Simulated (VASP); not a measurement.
# RbCrS3 (Pm-3m) in VASP: notebook, part 2 of 3

VASP 6.6.1.

**3. Single point, PBEsol**

File INCAR:

```
ALGO = Normal
EDIFF = 1E-6
ENCUT = 520
GGA = PS
ISIF = 2
ISMEAR = 0
LASPH = T
LCHARG = F
LREAL = F
LWAVE = F
NBANDS = 28
NELM = 80
PREC = Accurate
SIGMA = 0.08
```

File KPOINTS:

```
k-points
0
Gamma
  6 6 6
```

File POSCAR:

```
RbCrS3
1.0
    0.0000000000     -4.5897161300      0.0000000000
    0.0000000000      0.0000000000      4.5897161300
   -4.5897161300      0.0000000000      0.0000000000
Rb Cr S
1 1 3
Direct
    0.0000000000      0.0000000000      0.0000000000
    0.5000000000      0.5000000000      0.5000000000
    0.5000000000      0.5000000000      0.0000000000
    0.5000000000      0.0000000000      0.5000000000
    0.0000000000      0.5000000000      0.5000000000
```

Potentials or basis: VASP PAW PBE potentials, release 64 (Rb_sv, Cr_pv, S).

Started as:

```
cat potpaw_PBE.64/Rb_sv/POTCAR potpaw_PBE.64/Cr_pv/POTCAR potpaw_PBE.64/S/POTCAR > POTCAR
mpirun -np 1 vasp_std > vasp.out
```

OUTCAR:

```text
EDIFF = 1E-6
   ENCUT = 520
   GGA = PS
   ISIF = 2
   ISMEAR = 0
   LASPH = T
   LREAL = F
   NELM = 80
   PREC = Accurate

 ion  position               nearest neighbor table
   1  0.000  0.000  0.000-   3 3.25   4 3.25   5 3.25   4 3.25   5 3.25   3 3.25   5 3.25   5 3.25
                             3 3.25   4 3.25   4 3.25   3 3.25   2 3.97   2 3.97   2 3.97   2 3.97
   2  0.500  0.500  0.500-   3 2.29   4 2.29   5 2.29   3 2.29   4 2.29   5 2.29   1 3.97   1 3.97
                             1 3.97   1 3.97   1 3.97   1 3.97   1 3.97   1 3.97
   3  0.500  0.500  0.000-   2 2.29   2 2.29   1 3.25   1 3.25   1 3.25   1 3.25
   4  0.500  0.000  0.500-   2 2.29   2 2.29   1 3.25   1 3.25   1 3.25   1 3.25
   5  0.000  0.500  0.500-   2 2.29   2 2.29   1 3.25   1 3.25   1 3.25   1 3.25

  LATTYP: Found a simple cubic cell.
 ALAT       =     4.5897161300

  Lattice vectors:

 A1 = (   0.0000000000,  -4.5897161300,   0.0000000000)
 A2 = (   0.0000000000,   0.0000000000,   4.5897161300)
 A3 = (  -4.5897161300,   0.0000000000,   0.0000000000)

Analysis of symmetry for initial positions (statically):
=====================================================================
 Subroutine PRICEL returns:
 Original cell was already a primitive cell.

 Routine SETGRP: Setting up the symmetry group for a
 simple cubic supercell.

 Subroutine GETGRP returns: Found 48 space group operations
 (whereof 48 operations were pure point group operations)
 out of a pool of 48 trial point group operations.

The static configuration has the point symmetry O_h .

Analysis of symmetry for dynamics (positions and initial velocities):
=====================================================================
 Subroutine PRICEL returns:
 Original cell was already a primitive cell.

 Routine SETGRP: Setting up the symmetry group for a
 simple cubic supercell.

 Subroutine GETGRP returns: Found 48 space group operations
 (whereof 48 operations were pure point group operations)
 out of a pool of 48 trial point group operations.

The dynamic configuration has the point symmetry O_h .

 Subroutine INISYM returns: Found 48 space group operations
 (whereof 48 operations are pure point group operations),
 and found     1 'primitive' translations

----------------------------------------------------------------------------------------

                                     Primitive cell

  volume of cell :      96.6846

  direct lattice vectors                    reciprocal lattice vectors
     0.000000000 -4.589716130  0.000000000     0.000000000 -0.217878399  0.000000000
     0.000000000  0.000000000  4.589716130     0.000000000  0.000000000  0.217878399
    -4.589716130  0.000000000  0.000000000    -0.217878399  0.000000000  0.000000000

  length of vectors
     4.589716130  4.589716130  4.589716130     0.217878399  0.217878399  0.217878399

  position of ions in fractional coordinates (direct lattice)
     0.000000000  0.000000000  0.000000000
     0.500000000  0.500000000  0.500000000
     0.500000000  0.500000000  0.000000000
     0.500000000  0.000000000  0.500000000
     0.000000000  0.500000000  0.500000000

[... 31 lines left out ...]

 Found     20 irreducible k-points:

 Following reciprocal coordinates:
            Coordinates               Weight
  0.000000  0.000000  0.000000      1.000000
  0.166667  0.000000  0.000000      6.000000
  0.333333  0.000000  0.000000      6.000000
  0.500000  0.000000  0.000000      3.000000
  0.166667  0.166667  0.000000     12.000000
  0.333333  0.166667  0.000000     24.000000
[... 12 lines left out ...]
  0.500000  0.500000  0.333333      6.000000
  0.500000  0.500000  0.500000      1.000000
   k-points           NKPTS =     20   k-points in BZ     NKDIM =     20   number of bands    NBANDS=     28
   number of dos      NEDOS =    301   number of ions     NIONS =      5
   total plane-waves  NPLWV =  46656
   dimension x,y,z NGX =    36 NGY =   36 NGZ =   36
   dimension x,y,z NGXF=    72 NGYF=   72 NGZF=   72
   ions per type =               1   1   3
   NGX,Y,Z   is equivalent  to a cutoff of  13.04, 13.04, 13.04 a.u.
   NGXF,Y,Z  is equivalent  to a cutoff of  26.08, 26.08, 26.08 a.u.
 SYSTEM =  unknown system
   PREC   = accura    normal or accurate (medium, high low for compatibility)
   ISTART =      0    job   : 0-new  1-cont  2-samecut
   ICHARG =      2    charge: 1-file 2-atom 10-const
   ISPIN  =      1    spin polarized calculation?
   LNONCOLLINEAR =      F non collinear calculations
   LSORBIT =      F    spin-orbit coupling
   LASPH  =      T    aspherical Exc in radial PAW
   ENCUT  =  520.0 eV  38.22 Ry    6.18 a.u.   8.53  8.53  8.53*2*pi/ulx,y,z
   NELM   =     80;   NELMIN=  2; NELMDL= -5     # of ELM steps
   EDIFF  = 0.1E-05   stopping-criterion for ELM
   LREAL  =      F    real-space projection
   EDIFFG = 0.1E-04   stopping-criterion for IOM
   NSW    =      0    number of steps for IOM
   IBRION =     -1    ionic relax: 0-MD 1-quasi-New 2-CG
   NFREE  =      0    steps in history (QN), initial steepest desc. (CG)
   ISIF   =      2    stress and relaxation
   ISYM   =      2    0-nonsym 1-usesym 2-fastsym
   POTIM  = 0.5000    time-step for ionic-motion
   TEBEG  =    0.0;   TEEND  =   0.0 temperature during run
   PSTRESS=    0.0 pullay stress
   NELECT =      39.0000    total number of electrons
   NUPDOWN=      -1.0000    fix difference up-down
   EMIN   =  10.00;   EMAX   =-10.00  energy-range for DOS
   EFERMI =   0.00;   METHOD = LEGACY
   ISMEAR =     0;   SIGMA  =   0.08  broadening in eV -4-tet -1-fermi 0-gaus
   EFERMI_NEDOS =   21; number of points for ismear=-14 and -15
   IALGO  =     38    algorithm
   IMIX   =      4    mixing-type and parameters
     AMIX     =   0.40;   BMIX     =  1.00
     AMIX_MAG =   1.60;   BMIX_MAG =  1.00
  volume/ion in A,a.u.               =      19.34       130.49
  Fermi-wavevector in a.u.,A,eV,Ry     =   1.209606  2.285824 19.907314  1.463146
  Thomas-Fermi vector in A             =   2.345178
   LORBIT       =      0    0 simple, 1 ext, 2 COOP (PROOUT), +10 PAW based schemes
   GGA     = PS    functional components
   LHFCALC =     F    Hartree Fock is set to
   AEXX    =    0.0000 exact exchange contribution
   IVDW    =     0    specifies the selected vdW correction
   LEPSILON=     F    determine dielectric tensor
   LRPA    =     F    only Hartree local field effects (RPA)
 non-spin polarized calculation
 Gauss-broadening in eV      SIGMA  =   0.08
  energy-cutoff  :      520.00
  volume of cell :       96.68
 maximum number of plane-waves:      2629
 NGX is ok and might be reduce to    36
   NGX = 17   NGY = 17   NGZ = 17

 number of electron      38.9999986 magnetization

 Free energy of the ion-electron system (eV)
  ---------------------------------------------------
  ext. energy  EPLUGINS =         0.00000000
  ---------------------------------------------------
  free energy    TOTEN  =       -26.48089231 eV

  energy without entropy =      -26.46851847  energy(sigma->0) =      -26.47470539

 E-fermi :   4.4914     XC(G=0): -10.3759

 val. band max:        4.4895231804   @ k =   0.5000   0.5000   0.3333
 cond. band min:       4.5018601140   @ k =   0.0000   0.0000   0.0000
 fundamental gap:      0.0123369336
 Fermi energy:         4.4914221848

 k-point     1 :       0.0000    0.0000    0.0000
  band No.  band energies     occupation
      1     -39.1779      2.00000
      2     -39.1779      2.00000
      3     -39.1779      2.00000
      4     -20.9185      2.00000
      5      -9.2787      2.00000
      6      -7.2481      2.00000
[... 609 lines left out ...]
     27      10.7227      0.00000
     28      10.7227      0.00000

------------------------ aborting loop because EDIFF is reached ----------------------------------------

  FORCE on cell =-STRESS in cart. coord.  units (eV):
  Direction    XX          YY          ZZ          XY          YZ          ZX
  --------------------------------------------------------------------------------------
  -------------------------------------------------------------------------------------
  Total       -0.1432256     -0.1432256     -0.1432256      0.0000000      0.0000000      0.0000000
  in kB       -2.3734162     -2.3734162     -2.3734162      0.0000000      0.0000000      0.0000000
  external PRESSURE =      -2.3734162 kB  Pullay stress =       0.0000000 kB

 VOLUME and BASIS-vectors are now :
 -----------------------------------------------------------------------------
  energy-cutoff  :      520.00
  volume of cell :       96.68
      direct lattice vectors                 reciprocal lattice vectors
     0.000000000 -4.589716130  0.000000000     0.000000000 -0.217878399  0.000000000
     0.000000000  0.000000000  4.589716130     0.000000000  0.000000000  0.217878399
    -4.589716130  0.000000000  0.000000000    -0.217878399  0.000000000  0.000000000

 POSITION                                       TOTAL-FORCE (eV/Angst)
 -----------------------------------------------------------------------------------
      0.00000      0.00000      0.00000         0.000000      0.000000      0.000000
     -2.29486     -2.29486      2.29486         0.000000      0.000000      0.000000
      0.00000     -2.29486      2.29486         0.000000      0.000000      0.000000
     -2.29486     -2.29486      0.00000         0.000000      0.000000      0.000000
     -2.29486      0.00000      2.29486         0.000000      0.000000      0.000000
 -----------------------------------------------------------------------------------
    total drift:                               -0.000000     -0.000000      0.000000

  FREE ENERGIE OF THE ION-ELECTRON SYSTEM (eV)
  ---------------------------------------------------
  free  energy   TOTEN  =       -26.4808923117 eV

  energy  without entropy=      -26.4685184748  energy(sigma->0) =      -26.47470539
```

stdout:

```text
POSCAR found type information on POSCAR RbCrS
 POSCAR found :  3 types and       5 ions
 scaLAPACK will be used
 -----------------------------------------------------------------------------
|                                                                             |
|                                                                             |
|     You enforced a specific xc type in the INCAR file but a different [...] |
|     I HOPE YOU KNOW WHAT YOU ARE DOING!                                     |
|                                                                             |
 -----------------------------------------------------------------------------

 LDA part: xc-table for (Slater+PW92), standard interpolation
 POSCAR, INCAR and KPOINTS ok, starting setup
 FFT: planning ... GRIDC
 FFT: planning ... GRID_SOFT
 FFT: planning ... GRID
 WAVECAR not read
 entering main loop
```

Wall time 59 s (1 thread of AMD EPYC 7R43 (Zen 3), shared host); peak memory 0.19 GiB.

Results:

```yaml
Free_energy: -26.4809 eV
Pressure: -0.2 GPa
Band_gap_on_the_k_mesh: zero (an odd number of electrons rules out a gap without spin polarisation)
```

Levels at points of the mesh, in eV from the Fermi level:
| k point | band 16 | band 17 | band 18 | band 19 | band 20 | band 21 | band 22 | band 23 |
| --- | --- | --- | --- | --- | --- | --- | --- | --- |
| (0.00, 0.00, 0.00) | -1.30 | -1.13 | -1.13 | -1.13 | -0.12 | -0.12 | 0.01 | 0.01 |
| (0.50, 0.00, 0.00) | -2.42 | -1.97 | -1.26 | -0.61 | -0.61 | -0.07 | 0.75 | 0.75 |
| (0.50, 0.50, 0.00) | -3.11 | -1.63 | -1.63 | 0.41 | 0.45 | 0.60 | 0.61 | 0.61 |
| (0.50, 0.50, 0.50) | -3.99 | 0.50 | 0.50 | 0.50 | 0.68 | 0.68 | 0.68 | 4.60 |

Caveat: the PAW data sets were made with another functional, which shifts forces and pressure a little; the run has no spin polarisation. Spin polarisation is off, so any magnetic state and its effect on volume and gap are missing.

[end of part 2 of 3]

The «fundamental gap» in VASP's log is the distance between the sampled levels on either side of the Fermi energy, which even a metal has on a finite mesh.

Checking the settings:

There is a warning in the output of one of the VASP runs behind these results (RbCrS3, PBEsol, 4×4×4 mesh; its input isn't in this part, but step 3 starts from its relaxed cell):

```
Your highest band is occupied at some k-points! Unless you are
performing a calculation for an insulator or semiconductor, without
unoccupied bands, you have included TOO FEW BANDS!! Please increase
the parameter NBANDS in file INCAR to ensure that the highest band
is unoccupied at all k-points. It is always recommended to include
a few unoccupied bands to accelerate the convergence of
molecular-dynamics runs (even for insulators or semiconductors),
since the presence of unoccupied bands improves wavefunction
prediction and helps to suppress 'band-crossings'.
```

With 23 bands the highest one wasn't always empty. A run without an empty band can't tell whether further states should be occupied, and if they should, its results are off.

So the calculation was run again with this line in the INCAR, all else as before:

```
NBANDS = 33
```

The warning no longer appears.

|  | first run | second run |
| --- | --- | --- |
| relaxed volume per atom (Å³) | 19.34 | 19.35 |
| relaxed length of the first cell vector (Å) | 4.590 | 4.591 |

Here the values hardly move, which could only be known by checking. The table's cell vectors are those of the input file, which needn't be the axes named or drawn above.

Both runs used VASP 6.6.1, the later one in a build with local bug fixes. The second took 133 s on one core of an Intel Xeon Platinum 8375C, on a shared host.
